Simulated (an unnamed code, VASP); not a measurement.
**InTe: VASP beside the unnamed code**

One calculation is typed for both programs; each brings its own data sets. How far apart do they land? The cell is taken from a series of runs on this material, whose earlier steps may have relaxed, scaled, displaced or heated it; both programs get it as it stands.

Calculated with the unnamed code; plane waves, with VASP 6.6.1 beside it; PBE.

## (1) Starting point

The cell holds 4 atoms: 2 In and 2 Te. Its edges and angles: a = 4.296 Å, b = 4.296 Å, c = 34.500 Å, α = 90.0°, β = 90.0°, γ = 120.0°. Vacuum lies along c.

## (2) VASP: zone-centre phonons, PBE

Second derivatives magnify differences that forces hide, and they need a tight electronic threshold.

Lines of VASP's logs that name or quote its potential files are left out.

Contents of INCAR:

```
SYSTEM = InTe
PREC = Accurate
ENCUT = 500
EDIFF = 1E-08
NELM = 120
ISMEAR = 0
SIGMA = 0.01
LREAL = .FALSE.
ALGO = Normal
GGA = PE
NBANDS = 25
LORBIT = 11
LWAVE = .FALSE.
LCHARG = .FALSE.
ISIF = 2
LDIPOL = .TRUE.
IDIPOL = 3
DIPOL = 0.5 0.5 0.319
LVHAR = .TRUE.
IBRION = 8
LASPH = .TRUE.
GGA_COMPAT = .FALSE.
EFERMI = MIDGAP
NELMDL = -8
KPAR = 2
```

Contents of POSCAR:

```
InTe
1.0
    4.2955745552      0.0000000000      0.0000000000
   -2.1477872776      3.7200766887      0.0000000000
    0.0000000000      0.0000000000     34.5000080000
In Te
2 2
Direct
    0.3333333333      0.6666666667      0.3596513328
    0.3333333333      0.6666666667      0.2780296787
    0.6666666667      0.3333333333      0.4010951820
    0.6666666667      0.3333333333      0.2365858295
```

Contents of KPOINTS:

```
Automatic mesh
0
Gamma
9 9 1
0 0 0
```

The projector-augmented-wave data sets are In_d and Te (PBE family, release 64).

The run is started by

```
$ mpirun -np 2 vasp_std
```

Numbers of over 12 decimals in the logs are rounded to 6 here.

Output:

```text
[banner, memory and clock lines left out]
running    2 mpi-ranks, on    1 nodes
 distrk:  each k-point on    1 cores,    2 groups
 distr:  one band on    1 cores,    1 groups

 POSCAR found type information on POSCAR InTe
 POSCAR found :  2 types and       4 ions
 LDA part: xc-table for (Slater+PW92), standard interpolation
 POSCAR, INCAR and KPOINTS ok, starting setup
 FFT: planning ... GRIDC
 FFT: planning ... GRID_SOFT
 FFT: planning ... GRID
 WAVECAR not read
 entering main loop
       N       E                     dE             d eps       ncg     rms          rms(c)
DAV:   1     0.277076779112E+03    0.27708E+03   -0.13925E+04   680   0.109E+03
DAV:   2     0.121929064582E+02   -0.26488E+03   -0.26122E+03   735   0.273E+02
DAV:   3    -0.119954626253E+02   -0.24188E+02   -0.24109E+02   743   0.109E+02
DAV:   4    -0.129178265726E+02   -0.92236E+00   -0.92191E+00   845   0.251E+01
DAV:   5    -0.129391583505E+02   -0.21332E-01   -0.21331E-01   927   0.356E+00
DAV:   6    -0.129397828811E+02   -0.62453E-03   -0.62453E-03   960   0.480E-01
DAV:   7    -0.129398063221E+02   -0.23441E-04   -0.23441E-04   920   0.923E-02
DAV:   8    -0.129398073951E+02   -0.10730E-05   -0.10726E-05   968   0.178E-02    0.741E+00
DAV:   9    -0.127611502636E+02    0.17866E+00   -0.38999E-01   785   0.778E+00    0.474E+00
DAV:  10    -0.127460494334E+02    0.15101E-01   -0.29778E-01   908   0.401E+00    0.107E+00
DAV:  11    -0.127410092606E+02    0.50402E-02   -0.26542E-02   806   0.183E+00    0.723E-01
DAV:  12    -0.127411281920E+02   -0.11893E-03   -0.35859E-03   822   0.373E-01    0.266E-01
DAV:  13    -0.127412935390E+02   -0.16535E-03   -0.48479E-04   768   0.139E-01    0.578E-02
DAV:  14    -0.127413561067E+02   -0.62568E-04   -0.15685E-04   725   0.636E-02    0.357E-02
[...]
DAV:  22    -0.127416434381E+02   -0.37821E-05   -0.10170E-07   618   0.878E-04    0.405E-04
DAV:  23    -0.127416468159E+02   -0.33778E-05   -0.56036E-08   568   0.519E-04    0.147E-04
DAV:  24    -0.127416476362E+02   -0.82029E-06   -0.24482E-08   569   0.345E-04    0.166E-04
DAV:  25    -0.127416486239E+02   -0.98768E-06   -0.12142E-08   510   0.251E-04    0.158E-04
DAV:  26    -0.127416490186E+02   -0.39473E-06   -0.19108E-09   508   0.163E-04    0.351E-05
DAV:  27    -0.127416492526E+02   -0.23400E-06   -0.39744E-10   477   0.149E-04    0.230E-05
DAV:  28    -0.127416492929E+02   -0.40311E-07    0.24561E-09   520   0.871E-05    0.168E-05
DAV:  29    -0.127416493019E+02   -0.89985E-08    0.26499E-09   425   0.471E-05
   1 F= -.12741649E+02 E0= -.12741649E+02  d E =0.000000E+00
 Linear response reoptimize wavefunctions to high precision
DAV:   1    -0.127416493089E+02   -0.69499E-08    0.26626E-09   449   0.290E-05
DAV:   2    -0.127416493089E+02   -0.12733E-10    0.26750E-09   412   0.166E-05
DAV:   3    -0.127416493088E+02    0.65484E-10    0.26875E-09   359   0.104E-05
 Linear response DOF=           4
 Linear response progress:
  Degree of freedom:   1/  4
       N       E                     dE             d eps       ncg     rms          rms(c)
RMM:   1    -0.231794394635E+00   -0.23179E+00   -0.12312E-01  2954   0.417E+00
RMM:   2    -0.234291742527E+00   -0.24973E-02   -0.15404E-02  3404   0.894E-01    0.934E-02
RMM:   3    -0.234330693233E+00   -0.38951E-04   -0.18706E-03  3698   0.289E-01    0.423E-02
[... 7 lines left out ...]
RMM:  11    -0.234153403112E+00   -0.88566E-07    0.41828E-07  4198   0.327E-04    0.902E-05
RMM:  12    -0.234153456932E+00   -0.53820E-07    0.34215E-07  4060   0.188E-04    0.265E-05
RMM:  13    -0.234153424244E+00    0.32688E-07    0.16180E-07  4094   0.118E-04    0.414E-05
RMM:  14    -0.234153446587E+00   -0.22342E-07    0.44595E-08  4254   0.743E-05    0.611E-05
RMM:  15    -0.234153410093E+00    0.36494E-07    0.72217E-08  3805   0.516E-05    0.198E-05
RMM:  16    -0.234153416640E+00   -0.65472E-08    0.14447E-08  3677   0.357E-05    0.258E-05
 first order change of Fermi-energy   0.33132E-05
 force on displaced ion       1 direction 1 :  -4.195   0.000   0.000
 Linear response progress:
  Degree of freedom:   2/  4
       N       E                     dE             d eps       ncg     rms          rms(c)
RMM:   1    -0.376412152722E+00   -0.37641E+00    0.21918E-01   914   0.106E+01
RMM:   2    -0.248843502376E+00    0.12757E+00   -0.85219E-02   991   0.569E+00    0.667E-01
RMM:   3    -0.246167015347E+00    0.26765E-02   -0.75930E-02  1127   0.201E+00    0.193E-01
RMM:   4    -0.245848287333E+00    0.31873E-03   -0.46386E-03  1096   0.540E-01    0.166E-01
RMM:   5    -0.245836962870E+00    0.11324E-04   -0.60578E-04  1139   0.174E-01    0.157E-01
RMM:   6    -0.245757618639E+00    0.79344E-04   -0.16920E-04  1120   0.751E-02    0.956E-02
RMM:   7    -0.245656527849E+00    0.10109E-03   -0.15944E-04  1049   0.781E-02    0.274E-02
RMM:   8    -0.245638681296E+00    0.17847E-04   -0.26371E-05  1194   0.300E-02    0.173E-02
RMM:   9    -0.245652675443E+00   -0.13994E-04    0.40145E-06  1174   0.115E-02    0.258E-02
RMM:  10    -0.245599601530E+00    0.53074E-04   -0.12971E-05  1091   0.177E-02    0.187E-02
RMM:  11    -0.245606625161E+00   -0.70236E-05   -0.29453E-06  1139   0.684E-03    0.135E-02
RMM:  12    -0.245623499610E+00   -0.16874E-04   -0.26814E-06  1004   0.481E-03    0.328E-03
RMM:  13    -0.245637420941E+00   -0.13921E-04   -0.35301E-06  1074   0.409E-03    0.605E-03
RMM:  14    -0.245634815898E+00    0.26050E-05   -0.34058E-06  1031   0.186E-03    0.330E-03
[...]
RMM:  20    -0.245641335004E+00    0.22356E-06    0.74180E-08  1062   0.239E-04    0.660E-05
RMM:  21    -0.245641338504E+00   -0.34998E-08   -0.11364E-07  1194   0.968E-05    0.635E-05
RMM:  22    -0.245641105621E+00    0.23288E-06   -0.16634E-08  1075   0.931E-05    0.734E-05
RMM:  23    -0.245641017413E+00    0.88209E-07   -0.11746E-08  1100   0.589E-05    0.350E-05
RMM:  24    -0.245640948690E+00    0.68723E-07   -0.69715E-08  1174   0.417E-05    0.155E-05
RMM:  25    -0.245640869161E+00    0.79528E-07   -0.15343E-08  1168   0.308E-05    0.723E-06
RMM:  26    -0.245640855065E+00    0.14096E-07    0.16313E-08  1151   0.187E-05    0.577E-06
RMM:  27    -0.245640849270E+00    0.57951E-08    0.56899E-10  1115   0.158E-05    0.398E-06
 first order change of Fermi-energy   0.44026E+00
 force on displaced ion       1 direction 3 :   0.000  -0.000  -6.128
 Linear response progress:
  Degree of freedom:   3/  4
       N       E                     dE             d eps       ncg     rms          rms(c)
RMM:   1    -0.469205447341E-01   -0.46921E-01    0.54601E-02  3946   0.103E+00
RMM:   2    -0.450752565937E-01    0.18453E-02    0.69310E-04  3390   0.412E-01    0.958E-02
RMM:   3    -0.456941813202E-01   -0.61892E-03   -0.12727E-03  3916   0.152E-01    0.422E-02
RMM:   4    -0.458028241482E-01   -0.10864E-03   -0.10211E-04  3834   0.561E-02    0.266E-02
RMM:   5    -0.458637926908E-01   -0.60969E-04   -0.12056E-05  3817   0.216E-02    0.749E-03
RMM:   6    -0.458681977002E-01   -0.44050E-05   -0.36301E-06  3833   0.754E-03    0.331E-03
RMM:   7    -0.458645221673E-01    0.36755E-05    0.31524E-07  3771   0.326E-03    0.602E-04
RMM:   8    -0.458656258925E-01   -0.11037E-05   -0.56193E-07  3970   0.104E-03    0.546E-04
RMM:   9    -0.458656235069E-01    0.23856E-08   -0.42590E-08  4365   0.364E-04    0.646E-04
 first order change of Fermi-energy   0.91747E-05
 force on displaced ion       3 direction 1 :  -4.308  -0.001  -0.000
 Linear response progress:
  Degree of freedom:   4/  4
       N       E                     dE             d eps       ncg     rms          rms(c)
RMM:   1    -0.125544949785E+00   -0.12554E+00   -0.80181E-02  1273   0.500E+00
RMM:   2    -0.796058726477E-01    0.45939E-01   -0.16767E-01   995   0.284E+00    0.259E-01
RMM:   3    -0.666484134070E-01    0.12957E-01   -0.88094E-03   978   0.104E+00    0.808E-02
RMM:   4    -0.665449088145E-01    0.10350E-03   -0.11412E-03   954   0.318E-01    0.476E-02
RMM:   5    -0.665487565847E-01   -0.38478E-05   -0.33744E-04  1135   0.108E-01    0.450E-02
RMM:   6    -0.665657443156E-01   -0.16988E-04   -0.13655E-04   999   0.537E-02    0.342E-02
RMM:   7    -0.666010430143E-01   -0.35299E-04   -0.34044E-05  1107   0.215E-02    0.116E-02
RMM:   8    -0.666347473929E-01   -0.33704E-04   -0.18818E-05  1005   0.208E-02    0.755E-03
RMM:   9    -0.666564035981E-01   -0.21656E-04   -0.13755E-05  1019   0.896E-03    0.123E-02
RMM:  10    -0.666950270867E-01   -0.38623E-04   -0.75785E-06  1050   0.532E-03    0.638E-03
RMM:  11    -0.666876373467E-01    0.73897E-05   -0.36663E-06   972   0.340E-03    0.103E-03
RMM:  12    -0.666934129144E-01   -0.57756E-05   -0.12438E-06  1111   0.164E-03    0.226E-03
RMM:  13    -0.667121908926E-01   -0.18778E-04   -0.49871E-07  1105   0.270E-03    0.103E-03
RMM:  14    -0.667225840919E-01   -0.10393E-04   -0.11213E-06  1087   0.101E-03    0.143E-03
[...]
RMM:  20    -0.667265395094E-01    0.35710E-06    0.94839E-08  1004   0.164E-04    0.886E-05
RMM:  21    -0.667260624494E-01    0.47706E-06   -0.15384E-07  1120   0.111E-04    0.599E-05
RMM:  22    -0.667258308769E-01    0.23157E-06    0.29502E-08  1029   0.860E-05    0.298E-05
RMM:  23    -0.667256503997E-01    0.18048E-06    0.51563E-09  1135   0.431E-05    0.291E-05
RMM:  24    -0.667255794695E-01    0.70930E-07   -0.46284E-08  1159   0.280E-05    0.634E-06
RMM:  25    -0.667255225531E-01    0.56916E-07   -0.31183E-09  1147   0.196E-05    0.824E-06
RMM:  26    -0.667254908987E-01    0.31654E-07   -0.44569E-09  1083   0.153E-05    0.338E-06
RMM:  27    -0.667254868574E-01    0.40413E-08   -0.29719E-08  1031   0.126E-05    0.333E-06
 first order change of Fermi-energy  -0.32217E+00
 force on displaced ion       3 direction 3 :  -0.000   0.000  -7.491
 Linear response finished
```

From OUTCAR (step 2):

```text
ion  position               nearest neighbor table
   1  0.333  0.667  0.360-   2 2.82   3 2.86   3 2.86   3 2.86
   2  0.333  0.667  0.278-   1 2.82   4 2.86   4 2.86   4 2.86
   3  0.667  0.333  0.401-   1 2.86   1 2.86   1 2.86
   4  0.667  0.333  0.237-   2 2.86   2 2.86   2 2.86

  LATTYP: Found a hexagonal cell.
 ALAT       =     4.2955745552
 C/A-ratio  =     8.0315235032

 Subroutine GETGRP returns: Found 12 space group operations
 (whereof  6 operations were pure point group operations)

The static configuration has the point symmetry C_3v.
 The point group associated with its full space group is D_3h.

 Found     12 irreducible k-points:

   k-points           NKPTS =     12   k-points in BZ     NKDIM =     12   number of bands    NBANDS=     25

   dimension x,y,z NGX =    32 NGY =   32 NGZ =  252
   dimension x,y,z NGXF=    64 NGYF=   64 NGZF=  504

   ENCUT  =  500.0 eV  36.75 Ry    6.06 a.u.   7.83  7.83 62.90*2*pi/ulx,y,z

   NELECT =      38.0000    total number of electrons

 k-points in reciprocal lattice and weights: Automatic mesh
   0.00000000  0.00000000  0.00000000       0.012
   0.11111111  0.00000000  0.00000000       0.074
   0.22222222 -0.00000000  0.00000000       0.074
   0.33333333  0.00000000  0.00000000       0.074
   0.44444444 -0.00000000  0.00000000       0.074
   0.11111111  0.11111111  0.00000000       0.074
   0.22222222  0.11111111  0.00000000       0.148
   0.33333333  0.11111111  0.00000000       0.148
   0.44444444  0.11111111  0.00000000       0.074
   0.22222222  0.22222222  0.00000000       0.074
   0.33333333  0.22222222  0.00000000       0.148
   0.33333333  0.33333333  0.00000000       0.025

 dipolmoment           0.000000      0.000000      0.000001 electrons x Angstroem

 average (electrostatic) potential at core
       1-103.6960       2-103.6960       3 -96.5420       4 -96.5421

  Total        1.1223443      1.1223443      0.0221320      0.0000000      0.0000000      0.0000000
  in kB        3.2617024      3.2617024      0.0643189      0.0000000      0.0000000      0.0000000
  external PRESSURE =       2.1959079 kB  Pullay stress =       0.0000000 kB

  energy-cutoff  :      500.00
  volume of cell :      551.31
      direct lattice vectors                 reciprocal lattice vectors
     4.295574555  0.000000000  0.000000000     0.232797729  0.134405831  0.000000000
    -2.147787278  3.720076689  0.000000000     0.000000000  0.268811663  0.000000000
     0.000000000  0.000000000 34.500008000     0.000000000  0.000000000  0.028985501

 POSITION                                       TOTAL-FORCE (eV/Angst)
 -----------------------------------------------------------------------------------
     -0.00000      2.48005     12.40797        -0.000000      0.000000     -0.009790
     -0.00000      2.48005      9.59203         0.000000      0.000000      0.009790
      2.14779      1.24003     13.83779        -0.000000     -0.000000      0.012825
      2.14779      1.24003      8.16221         0.000000     -0.000000     -0.012825
 -----------------------------------------------------------------------------------
    total drift:                               -0.000000     -0.000000      0.000032

 Eigenvectors and eigenvalues of the dynamical matrix
 ----------------------------------------------------

   1 f  =    5.985744 THz    37.609538 2PiTHz  199.662924 cm-1    24.755036 meV
             X         Y         Z           dx          dy          dz
     -0.000000  2.480051 12.407974     0.000000   -0.000000    0.647563
     -0.000000  2.480051  9.592026     0.000000   -0.000000   -0.647563
      2.147787  1.240026 13.837787    -0.000000    0.000000   -0.284012
      2.147787  1.240026  8.162213    -0.000000    0.000000    0.284012

   2 f  =    4.464046 THz    28.048427 2PiTHz  148.904541 cm-1    18.461802 meV
             X         Y         Z           dx          dy          dz
     -0.000000  2.480051 12.407974     0.000000    0.000000    0.194161
     -0.000000  2.480051  9.592026     0.000000    0.000000    0.194161
      2.147787  1.240026 13.837787    -0.000000   -0.000000   -0.679928
      2.147787  1.240026  8.162213    -0.000000   -0.000000   -0.679928

   3 f  =    4.151923 THz    26.087304 2PiTHz  138.493255 cm-1    17.170967 meV
             X         Y         Z           dx          dy          dz
     -0.000000  2.480051 12.407974     0.000009   -0.512901   -0.000000
     -0.000000  2.480051  9.592026     0.000009   -0.512901   -0.000000
      2.147787  1.240026 13.837787    -0.000009    0.486757   -0.000000
      2.147787  1.240026  8.162213    -0.000009    0.486757   -0.000000

   4 f  =    4.151923 THz    26.087304 2PiTHz  138.493255 cm-1    17.170967 meV
             X         Y         Z           dx          dy          dz
     -0.000000  2.480051 12.407974     0.512901    0.000009    0.000000
     -0.000000  2.480051  9.592026     0.512901    0.000009    0.000000
      2.147787  1.240026 13.837787    -0.486757   -0.000009    0.000000
      2.147787  1.240026  8.162213    -0.486757   -0.000009    0.000000

   5 f  =    4.026781 THz    25.301011 2PiTHz  134.318957 cm-1    16.653421 meV
             X         Y         Z           dx          dy          dz
     -0.000000  2.480051 12.407974    -0.000000    0.507346   -0.000000
     -0.000000  2.480051  9.592026     0.000000   -0.507346   -0.000000
      2.147787  1.240026 13.837787     0.000000   -0.492545   -0.000000
      2.147787  1.240026  8.162213    -0.000000    0.492545   -0.000000

   6 f  =    4.026781 THz    25.301011 2PiTHz  134.318957 cm-1    16.653421 meV
             X         Y         Z           dx          dy          dz
     -0.000000  2.480051 12.407974    -0.507346   -0.000000    0.000000
     -0.000000  2.480051  9.592026     0.507346    0.000000    0.000000
      2.147787  1.240026 13.837787     0.492545    0.000000    0.000000
      2.147787  1.240026  8.162213    -0.492545   -0.000000    0.000000

   7 f  =    2.445341 THz    15.364530 2PiTHz   81.567791 cm-1    10.113113 meV
             X         Y         Z           dx          dy          dz
     -0.000000  2.480051 12.407974    -0.000000   -0.000000   -0.284012
     -0.000000  2.480051  9.592026    -0.000000   -0.000000    0.284012
      2.147787  1.240026 13.837787     0.000000    0.000000   -0.647563
      2.147787  1.240026  8.162213    -0.000000   -0.000000    0.647563

   8 f  =    0.952276 THz     5.983327 2PiTHz   31.764513 cm-1     3.938296 meV
             X         Y         Z           dx          dy          dz
     -0.000000  2.480051 12.407974    -0.000034    0.492545    0.000000
     -0.000000  2.480051  9.592026     0.000034   -0.492545    0.000000
      2.147787  1.240026 13.837787    -0.000035    0.507346    0.000000
      2.147787  1.240026  8.162213     0.000035   -0.507346    0.000000

   9 f  =    0.952276 THz     5.983327 2PiTHz   31.764513 cm-1     3.938296 meV
             X         Y         Z           dx          dy          dz
     -0.000000  2.480051 12.407974     0.492545    0.000034    0.000000
     -0.000000  2.480051  9.592026    -0.492545   -0.000034   -0.000000
      2.147787  1.240026 13.837787     0.507346    0.000035    0.000000
      2.147787  1.240026  8.162213    -0.507346   -0.000035   -0.000000

  10 f/i=    0.000935 THz     0.005875 2PiTHz    0.031191 cm-1     0.003867 meV
             X         Y         Z           dx          dy          dz
     -0.000000  2.480051 12.407974    -0.176041   -0.453809    0.000000
     -0.000000  2.480051  9.592026    -0.176041   -0.453809    0.000000
      2.147787  1.240026 13.837787    -0.185495   -0.478183    0.000000
      2.147787  1.240026  8.162213    -0.185495   -0.478183    0.000000

  11 f/i=    0.000935 THz     0.005875 2PiTHz    0.031191 cm-1     0.003867 meV
             X         Y         Z           dx          dy          dz
     -0.000000  2.480051 12.407974    -0.453809    0.176041    0.000000
     -0.000000  2.480051  9.592026    -0.453809    0.176041   -0.000000
      2.147787  1.240026 13.837787    -0.478183    0.185495    0.000000
      2.147787  1.240026  8.162213    -0.478183    0.185495   -0.000000

  12 f/i=    2.637264 THz    16.570420 2PiTHz   87.969665 cm-1    10.906843 meV
             X         Y         Z           dx          dy          dz
     -0.000000  2.480051 12.407974     0.000000    0.000000    0.679928
     -0.000000  2.480051  9.592026    -0.000000    0.000000    0.679928
      2.147787  1.240026 13.837787    -0.000000    0.000000    0.194161
      2.147787  1.240026  8.162213    -0.000000    0.000000    0.194161

 ELASTIC MODULI CONTR FROM IONIC RELAXATION (kBar)
 Direction    XX          YY          ZZ          XY          YZ          ZX
 --------------------------------------------------------------------------------
 XX        -185.0364   -145.8400   -272.1568      0.0000      0.0000      0.0000
 YY        -145.8400   -185.0364   -272.1568      0.0000     -0.0000      0.0000
 ZZ        -272.1568   -272.1568   -501.0464      0.0000     -0.0000      0.0000
 XY           0.0000      0.0000      0.0000    -19.5982      0.0000     -0.0000
 YZ           0.0000     -0.0000     -0.0000      0.0000    -46.2572     -0.0000
 ZX           0.0000      0.0000      0.0000      0.0000     -0.0000    -91.7373
 --------------------------------------------------------------------------------

 vacuum level on the upper side and lower side of the slab         2.461         2.461
```

The gap is read on the k-mesh alone, so it is an upper bound where the band edges lie off the mesh. Energies printed during the response cycles are not total energies of the cell.

## Going back: the dipole correction in a response run

The input of VASP's phonon run in step 2 combines linear response (IBRION = 8) with the dipole correction (LDIPOL). VASP doesn't warn of that, but in this version the combination can spoil the modes that move atoms along the normal. The modes show it: a free slab can be moved in any direction at no cost, so three of them must be zero, yet only two lie within 10 cm⁻¹ of zero.

The rerun leaves the dipole correction out. Changes to INCAR:

```diff
-LDIPOL = .TRUE.
-IDIPOL = 3
-DIPOL = 0.5 0.5 0.319
-LVHAR = .TRUE.
```

VASP rounds the bands to 28 for these ranks. The runs of the test:

| run | LDIPOL |
| --- | --- |
| first run | on |
| rerun | off |
| finite displacements | on |

The modes in cm⁻¹, with imaginary ones negative and each column sorted, so that a row need not be the same vibration throughout:

| no. | first run | rerun | finite displacements |
| --- | --- | --- | --- |
| 1 | -88.0 | -0.1 | -0.1 |
| 2 | 0.0 | -0.1 | 0.0 |
| 3 | 0.0 | 0.0 | 0.0 |
| 4 | 31.8 | 31.5 | 31.4 |
| 5 | 31.8 | 31.5 | 31.4 |
| 6 | 81.6 | 81.5 | 81.5 |
| 7 | 134.3 | 134.2 | 134.2 |
| 8 | 134.3 | 134.2 | 134.2 |
| 9 | 138.5 | 138.4 | 138.4 |
| 10 | 138.5 | 138.4 | 138.4 |
| 11 | 148.9 | 159.5 | 159.6 |
| 12 | 199.7 | 199.8 | 199.8 |

Finite displacements (IBRION = 6) are an independent check, and do work with the dipole correction. Row by row, the rerun and that check differ by at most 0.2 cm⁻¹. Differences are taken before rounding. The first run was on 2 MPI ranks of Intel Xeon Platinum 8375C at 2.90GHz (Ice Lake), shared host. The new runs used another build of VASP 6.6.1, on 8 MPI ranks of AMD EPYC (Zen 3) in a virtual machine, shared host.

Row by row, the first run and the rerun differ most at no. 1 (-88.0 against -0.1 cm⁻¹) and no. 11 (148.9 against 159.5 cm⁻¹). These values supersede the first ones. Other numbers and conclusions above still rest on the first settings, and may be off too.

[end of part 1 of 2]

[Lines on the potential files, build, host, timing and source positions are cut from VASP's logs without a mark.]

[Logs are printed without paths, hosts, clocks, repeated set-up lines and the standing remarks that a program may print on its own settings, such as how far it seeks lower states.]

[Hosts, paths, dates, database ids (printed as entryN), source tags and the programs' standing remarks are cut or masked in the printed files.]

[VASP runs that did not converge can be left out without a line of their own.]
